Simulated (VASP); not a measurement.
# HfO2 (Fm-3m) in VASP: G0W0 quasiparticle levels with PBE

Aim: the G0W0 quasiparticle levels of HfO2 with PBE.

All numbers are computed with VASP 6.6.1; they aren't measurements. Logs are shortened: lines on timing, memory, paths and dates and some standing lists are left out, and cuts for length are marked.

## Step 1: The cell of the first run

The structure is cubic, space group Fm-3m (No. 225). Conventional cell: a = 5.058 Å, b = 5.058 Å, c = 5.058 Å, α = 90.00°, β = 90.00°, γ = 90.00°. Within 2.9 Å of Hf (site symmetry m-3m) lie 8 O at 2.19 Å. Within 2.9 Å of O (site symmetry -43m) lie 4 Hf at 2.19 Å and 6 O at 2.53 Å.

## Step 2: G0W0 quasiparticle levels, PBE

POSCAR

```
HfO2
1.0
    0.0000000000      2.5291823175      2.5291823175
    2.5291823175      0.0000000000      2.5291823175
    2.5291823175      2.5291823175      0.0000000000
Hf O
1 2
Direct
    0.0000000000      0.0000000000      0.0000000000
    0.2500000000      0.2500000000      0.2500000000
    0.7500000000      0.7500000000      0.7500000000
```

INCAR.step1

```
SYSTEM = HfO2
ALGO = Normal ; EDIFF = 1E-8
ENCUT = 500 ; GGA = PE
ISMEAR = 0 ; LASPH = .TRUE.
LCHARG = .FALSE. ; LREAL = .FALSE.
LWAVE = .TRUE. ; NELM = 100
PREC = Accurate ; SIGMA = 0.01
```

INCAR.step2

```
SYSTEM = HfO2
ALGO = Exact ; EDIFF = 1E-8
ENCUT = 500 ; GGA = PE
ISMEAR = 0 ; ISTART = 1
LASPH = .TRUE. ; LCHARG = .FALSE.
LOPTICS = .TRUE. ; LREAL = .FALSE.
LWAVE = .TRUE. ; NBANDS = 64
NELM = 1 ; PREC = Accurate
SIGMA = 0.01
```

INCAR.step3

```
SYSTEM = HfO2
ALGO = EVGW0 ; EDIFF = 1E-8
ENCUT = 500 ; ENCUTGW = 80.0
GGA = PE ; ISMEAR = 0
ISTART = 1 ; LASPH = .TRUE.
LCHARG = .FALSE. ; LREAL = .FALSE.
LWAVE = .FALSE. ; NBANDS = 64
NBANDSGW = 20 ; NELMGW = 1
NOMEGA = 48 ; PREC = Accurate
PRECFOCK = Fast ; SIGMA = 0.01
```

KPOINTS

```
k-points
0
G
  6 6 6
  0 0 0
```

Potentials or basis: VASP PAW PBE potentials, release 64 (Hf_sv_GW, O_GW).

On the command line:

```sh
cat potpaw_PBE.64/Hf_sv_GW/POTCAR potpaw_PBE.64/O_GW/POTCAR > POTCAR
cp INCAR.step1 INCAR
mpirun -np 1 vasp_std > vasp.out
cp INCAR.step2 INCAR
mpirun -np 1 vasp_std > vasp.out
cp INCAR.step3 INCAR
mpirun -np 1 vasp_std > vasp.out
```

OUTCAR:

```text
SYSTEM = HfO2
   EDIFF = 1E-8
   ENCUT = 500
   ENCUTGW = 80.0
   GGA = PE
   ISMEAR = 0
   ISTART = 1
   LASPH = .TRUE.
   LREAL = .FALSE.
   NELMGW = 1
   PREC = Accurate
   PRECFOCK = Fast

 ion  position               nearest neighbor table
   1  0.000  0.000  0.000-   3 2.19   3 2.19   3 2.19   2 2.19   3 2.19   2 2.19   2 2.19   2 2.19

   2  0.250  0.250  0.250-   1 2.19   1 2.19   1 2.19   1 2.19
   3  0.750  0.750  0.750-   1 2.19   1 2.19   1 2.19   1 2.19

  LATTYP: Found a face centered cubic cell.
 ALAT       =     5.0583646350

  Lattice vectors:

 A1 = (   0.0000000000,   2.5291823175,   2.5291823175)
 A2 = (   2.5291823175,   0.0000000000,   2.5291823175)
 A3 = (   2.5291823175,   2.5291823175,   0.0000000000)

Analysis of symmetry for initial positions (statically):
=====================================================================
 Subroutine PRICEL returns:
 Original cell was already a primitive cell.

 Routine SETGRP: Setting up the symmetry group for a
 face centered cubic supercell.

 Subroutine GETGRP returns: Found 48 space group operations
 (whereof 48 operations were pure point group operations)
 out of a pool of 48 trial point group operations.

The static configuration has the point symmetry O_h .

Analysis of symmetry for dynamics (positions and initial velocities):
=====================================================================
 Subroutine PRICEL returns:
 Original cell was already a primitive cell.

 Routine SETGRP: Setting up the symmetry group for a
 face centered cubic supercell.

 Subroutine GETGRP returns: Found 48 space group operations
 (whereof 48 operations were pure point group operations)
 out of a pool of 48 trial point group operations.

The dynamic configuration has the point symmetry O_h .

 Subroutine INISYM returns: Found 48 space group operations
 (whereof 48 operations are pure point group operations),
 and found     1 'primitive' translations

----------------------------------------------------------------------------------------

                                     Primitive cell

  volume of cell :      32.3572

  direct lattice vectors                    reciprocal lattice vectors
     0.000000000  2.529182318  2.529182318    -0.197692352  0.197692352  0.197692352
     2.529182318  0.000000000  2.529182318     0.197692352 -0.197692352  0.197692352
     2.529182318  2.529182318  0.000000000     0.197692352  0.197692352 -0.197692352

  length of vectors
     3.576803935  3.576803935  3.576803935     0.342413197  0.342413197  0.342413197

  position of ions in fractional coordinates (direct lattice)
     0.000000000  0.000000000  0.000000000
     0.250000000  0.250000000  0.250000000
     0.750000000  0.750000000  0.750000000

  ion indices of the primitive-cell ions
   primitive index   ion index
                 1           1
                 2           2
                 3           3

----------------------------------------------------------------------------------------

 KPOINTS: k-points

Automatic generation of k-mesh.
 Grid dimensions read from file:
 generate k-points for:    6    6    6

 Generating k-lattice:

  Cartesian coordinates                     Fractional coordinates (reciprocal lattice)
    -0.032948725  0.032948725  0.032948725     0.166666667  0.000000000  0.000000000
     0.032948725 -0.032948725  0.032948725     0.000000000  0.166666667  0.000000000
     0.032948725  0.032948725 -0.032948725     0.000000000  0.000000000  0.166666667

  Length of vectors
     0.057068866  0.057068866  0.057068866

  Shift w.r.t. Gamma in fractional coordinates (k-lattice)
     0.000000000  0.000000000  0.000000000

 Subroutine IBZKPT returns following result:
 ===========================================

 Found     16 irreducible k-points:

 Following reciprocal coordinates:
            Coordinates               Weight
  0.000000  0.000000  0.000000      1.000000
  0.166667  0.000000  0.000000      8.000000
  0.333333  0.000000  0.000000      8.000000
  0.500000  0.000000  0.000000      4.000000
  0.166667  0.166667  0.000000      6.000000
  0.333333  0.166667  0.000000     24.000000
[... 8 lines left out ...]
 -0.333333  0.333333  0.166667     24.000000
 -0.333333  0.500000  0.166667     12.000000
   k-points           NKPTS =     16   k-points in BZ     NKDIM =    216   number of bands    NBANDS=     64
   number of dos      NEDOS =    301   number of ions     NIONS =      3
   total plane-waves  NPLWV =  21952
   dimension x,y,z NGX =    28 NGY =   28 NGZ =   28
   dimension x,y,z NGXF=    56 NGYF=   56 NGZF=   56
   ions per type =               1   2
   NGX,Y,Z   is equivalent  to a cutoff of  13.01, 13.01, 13.01 a.u.
   NGXF,Y,Z  is equivalent  to a cutoff of  26.03, 26.03, 26.03 a.u.
 SYSTEM =  HfO2
   PREC   = accura    normal or accurate (medium, high low for compatibility)
   ISTART =      1    job   : 0-new  1-cont  2-samecut
   ICHARG =      0    charge: 1-file 2-atom 10-const
   ISPIN  =      1    spin polarized calculation?
   LNONCOLLINEAR =      F non collinear calculations
   LSORBIT =      F    spin-orbit coupling
   LASPH  =      T    aspherical Exc in radial PAW
   ENCUT  =  500.0 eV  36.75 Ry    6.06 a.u.   6.52  6.52  6.52*2*pi/ulx,y,z
   NELM   =     60;   NELMIN=  2; NELMDL=  0     # of ELM steps
   EDIFF  = 0.1E-07   stopping-criterion for ELM
   LREAL  =      F    real-space projection
   EDIFFG = 0.1E-06   stopping-criterion for IOM
   NSW    =      0    number of steps for IOM
   IBRION =     -1    ionic relax: 0-MD 1-quasi-New 2-CG
   NFREE  =      0    steps in history (QN), initial steepest desc. (CG)
   ISIF   =      0    stress and relaxation
   ISYM   =      3    0-nonsym 1-usesym 2-fastsym
   POTIM  = 0.5000    time-step for ionic-motion
   TEBEG  =    0.0;   TEEND  =   0.0 temperature during run
   PSTRESS=    0.0 pullay stress
   NELECT =      24.0000    total number of electrons
   NUPDOWN=      -1.0000    fix difference up-down
   EMIN   =  10.00;   EMAX   =-10.00  energy-range for DOS
   EFERMI =   0.00;   METHOD = LEGACY
   ISMEAR =     0;   SIGMA  =   0.01  broadening in eV -4-tet -1-fermi 0-gaus
   EFERMI_NEDOS =   21; number of points for ismear=-14 and -15
   IALGO  =     38    algorithm
   IMIX   =      4    mixing-type and parameters
     AMIX     =   0.40;   BMIX     =  1.00
     AMIX_MAG =   1.60;   BMIX_MAG =  1.00
  volume/ion in A,a.u.               =      10.79        72.79
  Fermi-wavevector in a.u.,A,eV,Ry     =   1.481910  2.800404 29.879166  2.196057
  Thomas-Fermi vector in A             =   2.595761
   LORBIT       =      0    0 simple, 1 ext, 2 COOP (PROOUT), +10 PAW based schemes
   GGA     = PE    functional components
   LHFCALC =     T    Hartree Fock is set to
   PRECFOCK=fast      Normal, Fast or Accurate (Low or Medium for compatibility)
   ENCUT4O =  -1.0   cutoff for four orbital integrals eV
   NKREDX  =     1    reduce k-point grid by
   NKREDY  =     1    reduce k-point grid by
   NKREDZ  =     1    reduce k-point grid by
   AEXX    =    1.0000 exact exchange contribution
   HFSCREEN=    0.0000 screening length (either q_TF or 0.3 A-1)
   HFSCREENC=   0.0000 screening length for correlation (either q_TF or 0.3 A-1)
   ENCUTFOCK=  -1.0 apply spherical cutoff to Coloumb kernel
   IVDW    =     0    specifies the selected vdW correction
   LEPSILON=     F    determine dielectric tensor
   LRPA    =     F    only Hartree local field effects (RPA)
   LRPAFORCE           =     F    calculate RPA forces
   ENCUTGW             =  80.0    cutoff for response function in eV
   ENCUTGWSOFT         =  64.0    soft cutoff for Coulomb kernel in GW response function in eV
   ENCUTLF             =  -1.0    cutoff for local field effects
   NELMGW              =     1    number of iterations in solving QP/BSE equation
   NELMHF              =     1    number of iterations in the inner HF iteration
   NKREDLFX            =     1    NKREDLFY  =   1   NKREDLFZ  =   1
 non-spin polarized calculation
 Gauss-broadening in eV      SIGMA  =   0.01
  energy-cutoff  :      500.00
  volume of cell :       32.36
 maximum number of plane-waves:       869
 NGX is ok and might be reduce to    28
  NGX = 16; NGY = 16; NGZ = 16
   NGX = 13   NGY = 13   NGZ = 13
 maximum number of plane-waves:        60
 NGX is ok and might be reduce to    14

 QP shifts <psi_nk| G(iteration)W_0 |psi_nk>: iteration 1
 for sc-GW calculations column KS-energies equals QP-energies in previous step
 and V_xc(KS)=  KS-energies - (<T + V_ion + V_H > + <T+V_H+V_ion>^1  + <V_x>^1)

 k-point   1 :       0.0000    0.0000    0.0000
  band No.  KS-energies  QP-energies   sigma(KS)   V_xc(KS)     V^pw_x(r,r')   Z            occupation Imag(sigma)

      1     -54.0972     -55.6873     -23.1726     -20.6397     -35.0653       0.6278       2.0000       1.9010
      2     -22.5631     -24.6447     -22.0158     -19.3340     -28.0452       0.7762       2.0000       0.6604
      3     -22.5631     -24.6447     -22.0158     -19.3340     -28.0452       0.7762       2.0000       0.6604
      4     -22.5631     -24.6447     -22.0158     -19.3340     -28.0452       0.7762       2.0000       0.6604
      5     -11.7556     -13.6375     -21.1794     -18.5346     -30.3601       0.7115       2.0000       1.4697
      6      -8.6494     -10.5755     -23.3186     -20.7254     -32.0618       0.7428       2.0000       1.2158
[... 12 lines left out ...]
     19      21.2478      22.0047      -9.3339     -10.2400      -4.3020       0.8353       0.0000      -0.4752
     20      21.2478      22.0047      -9.3339     -10.2400      -4.3020       0.8353       0.0000      -0.4752

 k-point   2 :       0.1667    0.0000    0.0000
  band No.  KS-energies  QP-energies   sigma(KS)   V_xc(KS)     V^pw_x(r,r')   Z            occupation Imag(sigma)

      1     -54.0936     -55.6895     -23.1775     -20.6420     -35.0651       0.6294       2.0000       1.9029
      2     -22.6819     -24.7420     -21.9323     -19.2486     -28.0879       0.7676       2.0000       0.7285
      3     -22.5757     -24.6609     -22.0120     -19.3253     -28.0504       0.7761       2.0000       0.6685
      4     -22.5757     -24.6609     -22.0120     -19.3253     -28.0504       0.7761       2.0000       0.6685
      5     -11.3945     -13.2899     -21.4192     -18.7714     -30.4499       0.7159       2.0000       1.4167
      6      -8.9462     -10.8687     -23.0686     -20.4747     -31.8346       0.7412       2.0000       1.2390
[... 12 lines left out ...]
     19      20.4561      21.3309     -10.7408     -11.8041      -5.7082       0.8227       0.0000      -0.4943
     20      22.1766      23.1161      -9.6081     -10.7396      -4.5314       0.8304       0.0000      -0.5152
[... 294 lines left out ...]
      3     -22.8070     -24.8666     -21.8604     -19.1700     -28.1372       0.7655       2.0000       0.7985
      4     -22.6636     -24.7554     -21.9751     -19.2584     -28.0764       0.7700       2.0000       0.7217
      5      -9.9660     -11.8628     -22.4305     -19.8264     -31.1824       0.7284       2.0000       1.2760
      6      -9.6767     -11.5905     -22.6634     -20.0608     -31.2911       0.7354       2.0000       1.2339
[... 12 lines left out ...]
     19      20.6828      21.6343     -13.0509     -14.2190      -7.8880       0.8145       0.0000      -0.5432
     20      23.9366      25.1717     -11.4273     -12.9371      -5.9128       0.8181       0.0000      -0.6956

 k-point  16 :      -0.3333    0.5000    0.1667
  band No.  KS-energies  QP-energies   sigma(KS)   V_xc(KS)     V^pw_x(r,r')   Z            occupation Imag(sigma)

      1     -54.0781     -55.7228     -23.1992     -20.6530     -35.0637       0.6460       2.0000       1.9105
      2     -22.9546     -24.9881     -21.7489     -19.0810     -28.1933       0.7622       2.0000       0.8756
      3     -22.7802     -24.8537     -21.8893     -19.1830     -28.1229       0.7662       2.0000       0.7862
      4     -22.6922     -24.7850     -21.9606     -19.2343     -28.0806       0.7676       2.0000       0.7389
      5      -9.8898     -11.7807     -22.4837     -19.8892     -31.2917       0.7288       2.0000       1.2815
      6      -9.6600     -11.5852     -22.7099     -20.1036     -31.2572       0.7387       2.0000       1.2144
[... 12 lines left out ...]
     19      21.4011      22.3578     -13.0784     -14.2510      -7.7630       0.8158       0.0000      -0.6327
     20      21.8716      23.1065     -11.5883     -13.0990      -6.3305       0.8174       0.0000      -0.5580
```

It took 13 min on 1 thread of Intel Xeon 8259CL, shared host; peak memory 0.44 GiB.

What came out:

| Quantity | Value |
| --- | --- |
| Quasiparticle gap | 5.06 eV |
| Least direct quasiparticle gap | 5.06 eV |
| Band gap of the starting levels on the mesh | 3.81 eV |
| Least direct gap of the starting levels on the mesh | 3.81 eV |

Caveat: screening cutoff and mesh are small and nothing is extrapolated, so the quasiparticle values aren't converged; spin-orbit coupling is left out, which moves the levels of the heavy elements.

Checking the settings:

A setting needs another look in the VASP run above. The frequency grid, with NOMEGA = 48 and OMEGAMAX left to VASP, is too coarse. By default VASP stretches the grid to reach the deepest valence level, and Hf_sv_GW holds deep semicore states, so few points are left for the transitions near the gap.

So the calculation was run again with these lines in the INCAR, and nothing else changed:

```
NOMEGA = 96
OMEGAMAX = 30
```

A third run, with NOMEGA = 192, tests whether that is enough.

|  | first run | second run | third run |
| --- | --- | --- | --- |
| quasiparticle gap (eV) | 5.06 | 4.96 | 4.95 |

The coarse grid made the gap 0.10 eV wider than the second run's. Refining further moves it by only 0.01 eV, so about 4.95 eV is the value to keep from these settings. The k mesh, the bands and the response cutoff are unchanged, so this says nothing about their convergence.

All runs used VASP 6.6.1, the later ones in a build with local bug fixes that don't change this comparison. The second took 8.2 min on one core of an Intel Xeon Platinum 8259CL, on a shared host.
